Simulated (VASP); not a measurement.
Runs of VASP 6.6.1 on Si3Br. The structure is that of space group Fm-3m (No. 225), or close to it. The cells are those of the table. The cell was generated, and may not be a known phase.

```csv
task,cell,k mesh,cutoff (eV),gap on the mesh (eV),pressure (GPa),relaxed volume (Å³/atom)
relaxation of cell and atoms,"relaxed from a = 4.633 Å, angles 60.0°, 4 atoms",12 × 12 × 12,600,-,0.0,17.87
relaxation of cell and atoms,"relaxed from a = 5.109 Å, angles 60.0°, 4 atoms",4 × 4 × 4,600,-,0.2,(a)
single point,"a = 4.633 Å, angles 60.0°, 4 atoms",4 × 4 × 4,520,none,-0.2,-
single point,"a = 5.109 Å, angles 60.0°, 4 atoms",4 × 4 × 4,520,none,-9.2,-
single point,"a = 4.659 Å, angles 60.0°, 4 atoms",12 × 12 × 12,520,none,0.0,-
```

Alike in all rows: level PBE; potentials or basis VASP PAW PBE potentials, release 64 (Si, Br); no spin polarisation; smearing gaussian 0.1 eV.

**Question.** Estimate the missing entries.

**Answer.** (a) 17.48.

Caveats: some runs use coarse meshes; an odd number of electrons without spin polarisation forces a metal (at least some runs); a magnetic or distorted state may lie lower (at least some runs); the highest band isn't always empty, so the run may have too few bands (at least some runs); the volume moved by over 15 % at a fixed basis, so the end points are rough (at least some runs).

A k mesh can miss the band edges, and the runs leave out spin-orbit coupling on Br.

A gap of «none» marks levels without a gap at the run's occupations.

Wall-clock times with 4 atoms in the input: PBE single point (3 runs), 24 s to 2.1 min each; PBE cell relaxation (2 runs), 92 s to 2.8 min each. They ran on one MPI rank of Intel Xeon 8259CL. Launch command: `mpirun -np 1 vasp_std > vasp.out`. Each time covers all that its run computed. The hosts were shared with other jobs, which can slow a run.

Follow-up:

There is a warning in the output of one of the VASP runs behind these results (Si3Br, PBE, 4×4×4 mesh):

```
Your highest band is occupied at some k-points! Unless you are
performing a calculation for an insulator or semiconductor, without
unoccupied bands, you have included TOO FEW BANDS!! Please increase
the parameter NBANDS in file INCAR to ensure that the highest band
is unoccupied at all k-points. It is always recommended to include
a few unoccupied bands to accelerate the convergence of
molecular-dynamics runs (even for insulators or semiconductors),
since the presence of unoccupied bands improves wavefunction
prediction and helps to suppress 'band-crossings'.
```

With 13 bands the highest one wasn't always empty. A run without an empty band can't tell whether further states should be occupied, and if they should, its results are off.

So the calculation was run again with this line in the INCAR, all else as before:

```
NBANDS = 19
```

The warning no longer appears.

|  | first run | second run |
| --- | --- | --- |
| relaxed volume per atom (Å³) | 17.48 | 17.48 |

Here the values hardly move, which could only be known by checking.

Both runs used VASP 6.6.1, the later one in a build with local bug fixes. The second took 39 s on one core of an Intel Xeon 6975P-C, on a shared host.
